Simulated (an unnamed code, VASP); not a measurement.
# Cross-check of ZrSeS between VASP and the unnamed code, part 2 of 2

Aim: how closely do two programs agree when they are given the same cell, functional and k mesh? The cell is taken from a series of runs on this material, whose earlier steps may have relaxed, scaled, displaced or heated it; both programs get it as it stands.

VASP 6.6.1 and the unnamed code.

So far: Set-up; the unnamed code: zone-centre phonons, PBEsol.

**3. VASP: zone-centre phonons, PBEsol**

Level of this step: PBEsol; plane waves and PAW (Zr_sv, S, Se) (VASP).

The same cell, functional and mesh now go to VASP, with its own data sets.

Lines of VASP's logs that name or quote its potential files are left out.

INCAR reads:

```
SYSTEM = ZrSeS
PREC = Accurate
ENCUT = 500
EDIFF = 1E-08
NELM = 120
ISMEAR = 0
SIGMA = 0.01
LREAL = .FALSE.
ALGO = Normal
GGA = PS
NBANDS = 18
LASPH = .TRUE.
LORBIT = 11
LWAVE = .FALSE.
LCHARG = .FALSE.
ISIF = 2
LDIPOL = .TRUE.
IDIPOL = 3
DIPOL = 0.5 0.5 0.332
LVHAR = .TRUE.
IBRION = 8
GGA_COMPAT = .FALSE.
EFERMI = MIDGAP
NELMDL = -8
KPAR = 2
```

POSCAR reads:

```
ZrSeS
1.0
    3.8696008585      0.0000000000      0.0000000000
   -1.9348004293      3.3511726460      0.0000000000
    0.0000000000      0.0000000000     30.0000000000
Zr S Se
1 1 1
Direct
    0.0000000000      0.0000000000      0.3351122911
    0.3333333333      0.6666666667      0.3781586550
    0.6666666667      0.3333333333      0.2833957207
```

KPOINTS reads:

```
Automatic mesh
0
Gamma
12 12 1
0 0 0
```

PAW data sets: Zr_sv, S and Se (PBE family, release 64).

Launch:

```
$ mpirun -np 2 vasp_std
```

Numbers of over 12 decimals in the logs are rounded to 6 here.

Output:

```text
[banner, memory and clock lines left out]
running    2 mpi-ranks, on    1 nodes
 distrk:  each k-point on    1 cores,    2 groups
 distr:  one band on    1 cores,    1 groups

 POSCAR found type information on POSCAR ZrS Se
 POSCAR found :  3 types and       3 ions
|                                                                             |
|               ----> ADVICE to this user running VASP <----                  |
|                                                                             |
|     You enforced a specific xc type in the INCAR file but a different       |
|     [... a line on the potential file left out ...]
|     I HOPE YOU KNOW WHAT YOU ARE DOING!                                     |
|                                                                             |

 LDA part: xc-table for (Slater+PW92), standard interpolation
 POSCAR, INCAR and KPOINTS ok, starting setup
 FFT: planning ... GRIDC
 FFT: planning ... GRID_SOFT
 FFT: planning ... GRID
 WAVECAR not read
 entering main loop
       N       E                     dE             d eps       ncg     rms          rms(c)
DAV:   1     0.159743249063E+03    0.15974E+03   -0.96300E+03   892   0.918E+02
DAV:   2    -0.196270692068E+01   -0.16171E+03   -0.15831E+03   970   0.206E+02
DAV:   3    -0.227326815476E+02   -0.20770E+02   -0.20707E+02  1194   0.673E+01
DAV:   4    -0.235825403406E+02   -0.84986E+00   -0.84854E+00  1022   0.114E+01
DAV:   5    -0.236055740718E+02   -0.23034E-01   -0.23020E-01  1048   0.201E+00
DAV:   6    -0.236061080804E+02   -0.53401E-03   -0.53378E-03   996   0.293E-01
DAV:   7    -0.236061233056E+02   -0.15225E-04   -0.15225E-04  1120   0.479E-02
DAV:   8    -0.236061237113E+02   -0.40568E-06   -0.40562E-06   974   0.723E-03    0.139E+01
DAV:   9    -0.215693091560E+02    0.20368E+01   -0.65830E+00   752   0.140E+01    0.600E+00
DAV:  10    -0.215045541539E+02    0.64755E-01   -0.56033E-01   990   0.410E+00    0.246E+00
DAV:  11    -0.214999416407E+02    0.46125E-02   -0.72775E-02   910   0.165E+00    0.466E-01
DAV:  12    -0.214990053855E+02    0.93626E-03   -0.82541E-03   956   0.578E-01    0.294E-01
DAV:  13    -0.214985020147E+02    0.50337E-03   -0.14519E-03   960   0.242E-01    0.112E-01
DAV:  14    -0.214983417330E+02    0.16028E-03   -0.21997E-04   920   0.760E-02    0.451E-02
[...]
DAV:  24    -0.214987402214E+02   -0.64135E-05   -0.21330E-07   818   0.106E-03    0.670E-04
DAV:  25    -0.214987430359E+02   -0.28145E-05   -0.58200E-08   830   0.683E-04    0.669E-04
DAV:  26    -0.214987445161E+02   -0.14802E-05   -0.28458E-08   784   0.391E-04    0.326E-04
DAV:  27    -0.214987451119E+02   -0.59579E-06   -0.42101E-09   758   0.229E-04    0.190E-04
DAV:  28    -0.214987454218E+02   -0.30992E-06   -0.14829E-09   714   0.153E-04    0.374E-05
DAV:  29    -0.214987454941E+02   -0.72347E-07    0.82685E-10   656   0.630E-05    0.258E-05
DAV:  30    -0.214987455169E+02   -0.22810E-07    0.10198E-09   566   0.330E-05    0.187E-05
DAV:  31    -0.214987455221E+02   -0.52016E-08    0.10933E-09   508   0.159E-05
   1 F= -.21498746E+02 E0= -.21498746E+02  d E =0.000000E+00
 Linear response reoptimize wavefunctions to high precision
DAV:   1    -0.214987455247E+02   -0.25450E-08    0.10705E-09   574   0.129E-05
DAV:   2    -0.214987455247E+02   -0.26375E-10    0.10864E-09   478   0.400E-06
DAV:   3    -0.214987455247E+02    0.19099E-10    0.10907E-09   462   0.205E-06
 Linear response DOF=           6
 Linear response progress:
  Degree of freedom:   1/  6
       N       E                     dE             d eps       ncg     rms          rms(c)
RMM:   1    -0.718785131221E+00   -0.71879E+00    0.30301E+00  2913   0.147E+01
RMM:   2    -0.667600288152E+00    0.51185E-01   -0.22318E-01  4277   0.289E+00    0.226E-01
RMM:   3    -0.669760538227E+00   -0.21603E-02   -0.39551E-02  5098   0.914E-01    0.949E-02
RMM:   4    -0.672237798561E+00   -0.24773E-02   -0.94584E-03  6529   0.331E-01    0.579E-02
RMM:   5    -0.672585689605E+00   -0.34789E-03   -0.55202E-04  6584   0.107E-01    0.240E-02
[...]
RMM:  15    -0.792662122703E+00    0.19693E-05   -0.47592E-06  1767   0.185E-03    0.223E-04
RMM:  16    -0.792656624631E+00    0.54981E-05   -0.56757E-06  1741   0.145E-03    0.123E-04
RMM:  17    -0.792650630949E+00    0.59937E-05   -0.14357E-05  1824   0.109E-03    0.603E-05
RMM:  18    -0.792647747167E+00    0.28838E-05   -0.10458E-05  1795   0.852E-04    0.659E-05
RMM:  19    -0.792645919323E+00    0.18278E-05   -0.66432E-06  1744   0.707E-04    0.371E-05
RMM:  20    -0.792645014327E+00    0.90500E-06   -0.62985E-06  1781   0.595E-04    0.182E-05
RMM:  21    -0.792644550274E+00    0.46405E-06   -0.46383E-06  1803   0.512E-04    0.101E-05
RMM:  22    -0.792644345328E+00    0.20495E-06   -0.43098E-06  1815   0.448E-04    0.916E-06
RMM:  23    -0.792644595850E+00   -0.25052E-06   -0.31438E-06  1668   0.400E-04    0.325E-05
RMM:  24    -0.792644223206E+00    0.37264E-06   -0.32322E-06  1559   0.361E-04    0.250E-05
RMM:  25    -0.792644085043E+00    0.13816E-06   -0.20498E-06  1666   0.319E-04    0.195E-05
RMM:  26    -0.792644033593E+00    0.51450E-07   -0.19766E-06  1811   0.281E-04    0.228E-05
RMM:  27    -0.792644029117E+00    0.44755E-08   -0.16385E-06  1811   0.253E-04    0.285E-05
[...]
RMM:  16    -0.105606822330E+00    0.56198E-08   -0.74148E-08  7084   0.196E-05    0.132E-06
 first order change of Fermi-energy  -0.11350E-01
 force on displaced ion       2 direction 1 :  -4.454   0.001   0.001
 Linear response progress:
  Degree of freedom:   4/  6
       N       E                     dE             d eps       ncg     rms          rms(c)
RMM:   1    -0.155044794631E+00   -0.15504E+00   -0.15304E-01  1774   0.181E+00
RMM:   2    -0.131122833432E+00    0.23922E-01   -0.16966E-02  1339   0.592E-01    0.228E-01
RMM:   3    -0.129449496070E+00    0.16733E-02   -0.53916E-03  1289   0.276E-01    0.142E-01
[... 16 lines left out ...]
RMM:  20    -0.129950450274E+00    0.15582E-06   -0.27860E-09  1636   0.383E-05    0.826E-06
RMM:  21    -0.129950417851E+00    0.32422E-07    0.57967E-08  1579   0.262E-05    0.235E-06
RMM:  22    -0.129950426524E+00   -0.86728E-08    0.99733E-08  1736   0.138E-05    0.222E-06
 first order change of Fermi-energy  -0.13872E+01
 force on displaced ion       2 direction 3 :   0.000  -0.000  -1.475
 Linear response progress:
  Degree of freedom:   5/  6
       N       E                     dE             d eps       ncg     rms          rms(c)
RMM:   1    -0.868375207506E-01   -0.86838E-01   -0.20364E-02  6827   0.124E+00
RMM:   2    -0.801505668406E-01    0.66870E-02   -0.78924E-03  5217   0.382E-01    0.890E-02
RMM:   3    -0.804841016201E-01   -0.33353E-03   -0.10959E-03  5726   0.131E-01    0.515E-02
RMM:   4    -0.808924794051E-01   -0.40838E-03   -0.33792E-04  5590   0.811E-02    0.101E-02
RMM:   5    -0.808824517685E-01    0.10028E-04   -0.10705E-04  6277   0.328E-02    0.618E-03
RMM:   6    -0.808867358824E-01   -0.42841E-05   -0.20089E-05  6594   0.141E-02    0.326E-03
RMM:   7    -0.808986604460E-01   -0.11925E-04   -0.22992E-06  6788   0.657E-03    0.201E-03
RMM:   8    -0.809013721136E-01   -0.27117E-05   -0.50403E-06  6735   0.343E-03    0.459E-04
RMM:   9    -0.809037627494E-01   -0.23906E-05    0.42869E-06  6913   0.173E-03    0.249E-04
RMM:  10    -0.809034185593E-01    0.34419E-06   -0.90077E-07  7117   0.849E-04    0.849E-05
RMM:  11    -0.809035554260E-01   -0.13687E-06    0.12212E-06  7177   0.433E-04    0.825E-05
RMM:  12    -0.809035886446E-01   -0.33219E-07   -0.58252E-07  6870   0.236E-04    0.543E-05
RMM:  13    -0.809035659285E-01    0.22716E-07    0.37493E-07  7001   0.130E-04    0.118E-05
RMM:  14    -0.809035960421E-01   -0.30114E-07   -0.19060E-07  7125   0.712E-05    0.164E-05
RMM:  15    -0.809036212179E-01   -0.25176E-07    0.10925E-07  7198   0.387E-05    0.164E-05
RMM:  16    -0.809036399702E-01   -0.18752E-07   -0.49563E-08  7103   0.202E-05    0.104E-05
RMM:  17    -0.809036475007E-01   -0.75305E-08    0.29749E-08  6923   0.115E-05    0.619E-06
 first order change of Fermi-energy  -0.24108E+00
 force on displaced ion       3 direction 1 :  -3.416  -0.001  -0.001
 Linear response progress:
  Degree of freedom:   6/  6
       N       E                     dE             d eps       ncg     rms          rms(c)
RMM:   1    -0.129396368912E+00   -0.12940E+00   -0.73080E-02  1787   0.146E+00
RMM:   2    -0.108554613421E+00    0.20842E-01   -0.92013E-03  1364   0.502E-01    0.172E-01
RMM:   3    -0.107287929876E+00    0.12667E-02   -0.44951E-03  1321   0.233E-01    0.954E-02
[... 4 lines left out ...]
RMM:   8    -0.107727194334E+00   -0.56405E-04   -0.52856E-06  1521   0.832E-03    0.195E-03
RMM:   9    -0.107750511608E+00   -0.23317E-04   -0.18487E-06  1664   0.425E-03    0.962E-04
RMM:  10    -0.107782020974E+00   -0.31509E-04    0.13074E-07  1511   0.315E-03    0.493E-04
RMM:  11    -0.107796573589E+00   -0.14553E-04    0.11459E-06  1588   0.219E-03    0.338E-04
RMM:  12    -0.107801994005E+00   -0.54204E-05   -0.37916E-07  1628   0.128E-03    0.214E-04
RMM:  13    -0.107803649844E+00   -0.16558E-05   -0.87696E-07  1584   0.978E-04    0.109E-04
RMM:  14    -0.107803621393E+00    0.28451E-07    0.91280E-07  1638   0.636E-04    0.880E-05
RMM:  15    -0.107802833703E+00    0.78769E-06   -0.45996E-07  1562   0.444E-04    0.448E-05
RMM:  16    -0.107802125725E+00    0.70798E-06   -0.17777E-07  1645   0.241E-04    0.274E-05
RMM:  17    -0.107801117485E+00    0.10082E-05   -0.40523E-07  1581   0.139E-04    0.164E-05
RMM:  18    -0.107800750051E+00    0.36743E-06   -0.67343E-08  1680   0.763E-05    0.830E-06
RMM:  19    -0.107800561351E+00    0.18870E-06   -0.13720E-07  1608   0.408E-05    0.387E-06
RMM:  20    -0.107800449355E+00    0.11200E-06   -0.69490E-09  1521   0.299E-05    0.280E-06
RMM:  21    -0.107800440381E+00    0.89733E-08   -0.46891E-08  1645   0.185E-05    0.182E-06
 first order change of Fermi-energy  -0.42215E+00
 force on displaced ion       3 direction 3 :  -0.000  -0.000  -1.882
 Linear response finished
```

From OUTCAR (step 3):

```text
ion  position               nearest neighbor table
   1  0.000  0.000  0.335-   2 2.58   2 2.58   2 2.58   3 2.72   3 2.72   3 2.72
   2  0.333  0.667  0.378-   1 2.58   1 2.58   1 2.58
   3  0.667  0.333  0.283-   1 2.72   1 2.72   1 2.72

  LATTYP: Found a hexagonal cell.
 ALAT       =     3.8696008585
 C/A-ratio  =     7.7527375812

 Subroutine GETGRP returns: Found  6 space group operations
 (whereof  6 operations were pure point group operations)

The static configuration has the point symmetry C_3v.

 Found     19 irreducible k-points:

   k-points           NKPTS =     19   k-points in BZ     NKDIM =     19   number of bands    NBANDS=     18

   dimension x,y,z NGX =    28 NGY =   28 NGZ =  224
   dimension x,y,z NGXF=    56 NGYF=   56 NGZF=  448

   ENCUT  =  500.0 eV  36.75 Ry    6.06 a.u.   7.06  7.06 54.70*2*pi/ulx,y,z

   NELECT =      24.0000    total number of electrons

 k-points in reciprocal lattice and weights: Automatic mesh
   0.00000000  0.00000000  0.00000000       0.007
   0.08333333  0.00000000  0.00000000       0.042
   0.16666667  0.00000000  0.00000000       0.042
   0.25000000  0.00000000  0.00000000       0.042
   0.33333333  0.00000000  0.00000000       0.042
   0.41666667 -0.00000000  0.00000000       0.042
   0.50000000  0.00000000  0.00000000       0.021
   0.08333333  0.08333333  0.00000000       0.042
   0.16666667  0.08333333  0.00000000       0.083
[...]
0.33333333  0.25000000  0.00000000       0.083
   0.33333333  0.33333333  0.00000000       0.014

 dipolmoment           0.000000      0.000000     -0.011540 electrons x Angstroem

 average (electrostatic) potential at core
       1 -88.1577       2 -94.8131       3 -61.0431

  Total       -2.8306738     -2.8306738      0.0368723      0.0000000      0.0000000      0.0000000
  in kB      -11.6577888    -11.6577888      0.1518540      0.0000000      0.0000000      0.0000000
  external PRESSURE =      -7.7212412 kB  Pullay stress =       0.0000000 kB

  energy-cutoff  :      500.00
  volume of cell :      389.03
      direct lattice vectors                 reciprocal lattice vectors
     3.869600859  0.000000000  0.000000000     0.258424586  0.149201504  0.000000000
    -1.934800429  3.351172646  0.000000000     0.000000000  0.298403009  0.000000000
     0.000000000  0.000000000 30.000000000     0.000000000  0.000000000  0.033333333

 POSITION                                       TOTAL-FORCE (eV/Angst)
 -----------------------------------------------------------------------------------
      0.00000      0.00000     10.05337         0.000000     -0.000000      0.003782
     -0.00000      2.23412     11.34476        -0.000000      0.000000      0.017190
      1.93480      1.11706      8.50187         0.000000      0.000000     -0.020972
 -----------------------------------------------------------------------------------
    total drift:                                0.000000     -0.000000      0.000056

 Eigenvectors and eigenvalues of the dynamical matrix
 ----------------------------------------------------

   1 f  =   10.157766 THz    63.823128 2PiTHz  338.826610 cm-1    42.009127 meV
             X         Y         Z           dx          dy          dz
      0.000000  0.000000 10.053369     0.000000   -0.000000   -0.966784
     -0.000000  2.234115 11.344760     0.000000   -0.000000    0.239129
      1.934800  1.117058  8.501872     0.000000    0.000000    0.090252

   2 f  =    6.620853 THz    41.600043 2PiTHz  220.847869 cm-1    27.381634 meV
             X         Y         Z           dx          dy          dz
      0.000000  0.000000 10.053369    -0.000000   -0.000000    0.106189
     -0.000000  2.234115 11.344760    -0.000000   -0.000000    0.696977
      1.934800  1.117058  8.501872     0.000000    0.000000   -0.709187

   3 f  =    6.392580 THz    40.165767 2PiTHz  213.233526 cm-1    26.437576 meV
             X         Y         Z           dx          dy          dz
      0.000000  0.000000 10.053369    -0.096047    0.178255    0.000000
     -0.000000  2.234115 11.344760     0.431434   -0.800703    0.000000
      1.934800  1.117058  8.501872    -0.172168    0.319528   -0.000000

   4 f  =    6.392580 THz    40.165767 2PiTHz  213.233526 cm-1    26.437576 meV
             X         Y         Z           dx          dy          dz
      0.000000  0.000000 10.053369     0.178255    0.096047    0.000000
     -0.000000  2.234115 11.344760    -0.800703   -0.431434    0.000000
      1.934800  1.117058  8.501872     0.319528    0.172168    0.000000

   5 f  =    3.321980 THz    20.872619 2PiTHz  110.809340 cm-1    13.738601 meV
             X         Y         Z           dx          dy          dz
      0.000000  0.000000 10.053369    -0.340993    0.632850   -0.000000
     -0.000000  2.234115 11.344760     0.053902   -0.100038   -0.000000
      1.934800  1.117058  8.501872     0.325302   -0.603730    0.000000

   6 f  =    3.321980 THz    20.872619 2PiTHz  110.809340 cm-1    13.738601 meV
             X         Y         Z           dx          dy          dz
      0.000000  0.000000 10.053369     0.632850    0.340993   -0.000000
     -0.000000  2.234115 11.344760    -0.100038   -0.053902   -0.000000
      1.934800  1.117058  8.501872    -0.603730   -0.325302   -0.000000

   7 f/i=    0.030305 THz     0.190411 2PiTHz    1.010859 cm-1     0.125331 meV
             X         Y         Z           dx          dy          dz
      0.000000  0.000000 10.053369    -0.519970   -0.414555   -0.000000
     -0.000000  2.234115 11.344760    -0.312595   -0.249222    0.000000
      1.934800  1.117058  8.501872    -0.493253   -0.393255   -0.000000

   8 f/i=    0.030305 THz     0.190411 2PiTHz    1.010859 cm-1     0.125331 meV
             X         Y         Z           dx          dy          dz
      0.000000  0.000000 10.053369     0.414555   -0.519970   -0.000000
     -0.000000  2.234115 11.344760     0.249222   -0.312595    0.000000
      1.934800  1.117058  8.501872     0.393255   -0.493253    0.000000

   9 f/i=    5.907719 THz    37.119290 2PiTHz  197.060279 cm-1    24.432350 meV
             X         Y         Z           dx          dy          dz
      0.000000  0.000000 10.053369     0.000000   -0.000000   -0.232491
     -0.000000  2.234115 11.344760     0.000000   -0.000000   -0.676048
      1.934800  1.117058  8.501872     0.000000   -0.000000   -0.699219

 ELASTIC MODULI CONTR FROM IONIC RELAXATION (kBar)
 Direction    XX          YY          ZZ          XY          YZ          ZX
 --------------------------------------------------------------------------------
 XX         -83.8200    -63.1720   -105.7862      0.0000     33.1401     -0.0000
 YY         -63.1720    -83.8200   -105.7862      0.0000    -33.1401      0.0000
 ZZ        -105.7862   -105.7862   -153.0109      0.0000      0.0000      0.0000
 XY           0.0000      0.0000      0.0000    -10.3240      0.0000     29.9268
 YZ          33.1401    -33.1401      0.0000      0.0000   -116.4992      0.0000
 ZX          -0.0000      0.0000      0.0000     29.9268      0.0000    -93.9368
 --------------------------------------------------------------------------------

 vacuum level on the upper side and lower side of the slab         1.860         2.021
```

The gap is read on the k-mesh alone, so it is an upper bound where the band edges lie off the mesh. Energies printed during the response cycles are not total energies of the cell. The PAW data sets were made with PBE, which is usual practice but a small mismatch for other functionals.

**4. Side by side**

Known differences besides the potentials themselves: fixed occupations in the unnamed code, narrow Gaussian smearing in VASP; the unnamed code cuts the interaction across the vacuum, VASP repeats the sheet with a dipole correction (LDIPOL); the data sets hold 34 valence electrons in the unnamed code (on its PAW soft_1 files) and 24 in VASP; the cutoff is 420 eV in the unnamed code and 500 eV in VASP; the unnamed code makes its cores anew for this functional, VASP keeps those of its PBE data sets. Total energies have different zeros and are not compared.

The two programs side by side:

| quantity | unnamed code | VASP | difference |
| --- | --- | --- | --- |
| frequency 1 of the sorted lists (cm⁻¹) | 0.0 | -197.1 | +197.1 |

That frequency is where the two lists differ most. Here are all the zone-centre modes by rising frequency (cm⁻¹; imaginary ones negative). Three are rigid translations and should lie at zero:

| program | modes |
| --- | --- |
| unnamed code | 0.0, 0.0, 0.0, 108.8, 108.8, 208.0, 212.5, 212.5, 284.5 |
| VASP | -197.1, -1.0, -1.0, 110.8, 110.8, 213.2, 213.2, 220.8, 338.8 |

Not compared: the zone-centre modes one by one (VASP has an acoustic mode far from zero). Where the cell holds vacuum, a pressure given here is an average over it and none of the material.

**5. Results**

```json
{"difference in frequency 1 of the sorted lists (zone-centre phonons, PBEsol)": "197 cm⁻¹"}
```

In words: The difference in frequency 1 of the sorted lists is 197 cm⁻¹ (zone-centre phonons, PBEsol). The data sets hold unlike numbers of valence electrons (34 in the unnamed code and 24 in VASP), so part of the differences may come from the potentials. What causes the difference of the zone-centre phonons, PBEsol pair stays open here. Such differences can come from data sets, numerical settings and the points named under the comparisons, not from the functional's error against experiment.

**Going back: the dipole correction in a response run**

The input of VASP's phonon run in step 3 combines linear response (IBRION = 8) with the dipole correction (LDIPOL). VASP doesn't warn of that, but in this version the combination can spoil the modes that move atoms along the normal. The modes show it: a free slab can be moved in any direction at no cost, so three of them must be zero, yet only two lie within 10 cm⁻¹ of zero.

The rerun leaves the dipole correction out. Changes to INCAR:

```diff
-LDIPOL = .TRUE.
-IDIPOL = 3
-DIPOL = 0.5 0.5 0.332
-LVHAR = .TRUE.
```

VASP rounds the bands to 24 for these ranks. The runs side by side:

| run | LDIPOL |
| --- | --- |
| first run | on |
| rerun | off |
| finite displacements | on |

The modes in cm⁻¹, with imaginary ones negative and each column sorted, so that a row need not be the same vibration throughout:

| no. | first run | rerun | finite displacements | unnamed code, unchanged |
| --- | --- | --- | --- | --- |
| 1 | -197.1 | -0.1 | 0.0 | 0.0 |
| 2 | -1.0 | 0.0 | 0.0 | 0.0 |
| 3 | -1.0 | 0.0 | 0.0 | 0.0 |
| 4 | 110.8 | 109.8 | 109.8 | 108.8 |
| 5 | 110.8 | 109.8 | 109.8 | 108.8 |
| 6 | 213.2 | 208.4 | 208.4 | 208.0 |
| 7 | 213.2 | 213.2 | 213.2 | 212.5 |
| 8 | 220.8 | 213.2 | 213.2 | 212.5 |
| 9 | 338.8 | 284.2 | 284.9 | 284.5 |

Finite displacements (IBRION = 6) are an independent check, and do work with the dipole correction. Row by row, the rerun and that check differ by at most 0.7 cm⁻¹. The first run was on 2 MPI ranks of Intel Xeon Platinum 8259CL at 2.50GHz (Skylake/Cascade Lake), shared host. The new runs used another build of VASP 6.6.1, on 16 MPI ranks of AMD EPYC (Zen 4) in a virtual machine, shared host.

Row by row, the first run and the rerun differ most at no. 1 (-197.1 against -0.1 cm⁻¹), no. 8 (220.8 against 213.2 cm⁻¹) and no. 9 (338.8 against 284.2 cm⁻¹). Row by row, the rerun and the unnamed code differ by at most 1.0 cm⁻¹. These values supersede the first ones. Other numbers and conclusions above still rest on the first settings, and may be off too.

[Lines on the potential files, build, host, timing and source positions are cut from VASP's logs without a mark.]

[Logs are printed without paths, hosts, clocks, repeated set-up lines and the standing remarks that a program may print on its own settings, such as how far it seeks lower states.]

[Hosts, paths, dates, database ids (printed as entryN), source tags and the programs' standing remarks are cut or masked in the printed files.]

[VASP runs that did not converge can be left out without a line of their own.]
